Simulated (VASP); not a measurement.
Runs of VASP 6.6.1 on Al. The cell holds a slab with vacuum, 9 atoms: a = 2.857 Å, b = 2.857 Å, c = 33.660 Å, α = 90.00°, β = 90.00°, γ = 60.00°. The cell was built by a generator and needn't be a form met in nature.

| task | level | potentials or basis | cell | largest force (eV/Å) |
| --- | --- | --- | --- | --- |
| relaxation of the atoms | PBE | VASP PAW PBE potentials, release 64 (Al) | atoms relaxed | 0.01 |
| work function | LDA | VASP PAW LDA potentials, release 64 (Al) | as given | 0.13 |
| work function | PBEsol | VASP PAW PBE potentials, release 64 (Al) | as given | 0.05 |
| work function | PBE | VASP PAW PBE potentials, release 64 (Al) | as given | 0.01 |
| work function | r2SCAN | VASP PAW PBE potentials, release 64 (Al) | as given | (a) |

Alike in all rows: no spin polarisation; k mesh 16 × 16 × 1; cutoff (eV) 520; smearing methfessel-paxton 0.1 eV.

Problem. Estimate the missing entries.

Solution. (a) 0.12.

Caveats: the PAW data sets were made with another functional, which shifts forces and pressure a little (some runs).

Time and hardware: 5 timed runs behind this took 89 s to 12 min of wall time each (median 1.7 min), on 2 MPI ranks of Intel Xeon 6975P-C (Granite Rapids). For example: PBE relaxation, 2.2 min. Launch command: `mpirun -np 2 vasp_std > vasp.out`. The hosts were shared, so the times are rough.

A second look at the settings:

The output of some of the VASP runs behind these results holds a warning:

```
Your highest band is occupied at some k-points! Unless you are
performing a calculation for an insulator or semiconductor, without
unoccupied bands, you have included TOO FEW BANDS!! Please increase
the parameter NBANDS in file INCAR to ensure that the highest band
is unoccupied at all k-points. It is always recommended to include
a few unoccupied bands to accelerate the convergence of
molecular-dynamics runs (even for insulators or semiconductors),
since the presence of unoccupied bands improves wavefunction
prediction and helps to suppress 'band-crossings'.
```

With so few bands the highest one wasn't always empty. A run without an empty band can't tell whether further states should be occupied, and if they should, its results are off.

Each run in the table below was done again with the change shown and all else as before. The warning no longer appears. No other runs are compared here.

| run | change | quantity | first run | second run |
| --- | --- | --- | --- | --- |
| Al, r2SCAN, 16×16×1 mesh | NBANDS default → 26 | largest force on an atom (eV/Å) | 0.120 | 0.122 |
| Al, LDA, 16×16×1 mesh | NBANDS default → 26 | largest force on an atom (eV/Å) | 0.133 | 0.133 |

The values in the table hardly move, which could only be known by checking.

All runs used VASP 6.6.1, the later ones in a build with local bug fixes. The second runs took 227 s to 38 min each on one core of an Intel Xeon, on a shared host.
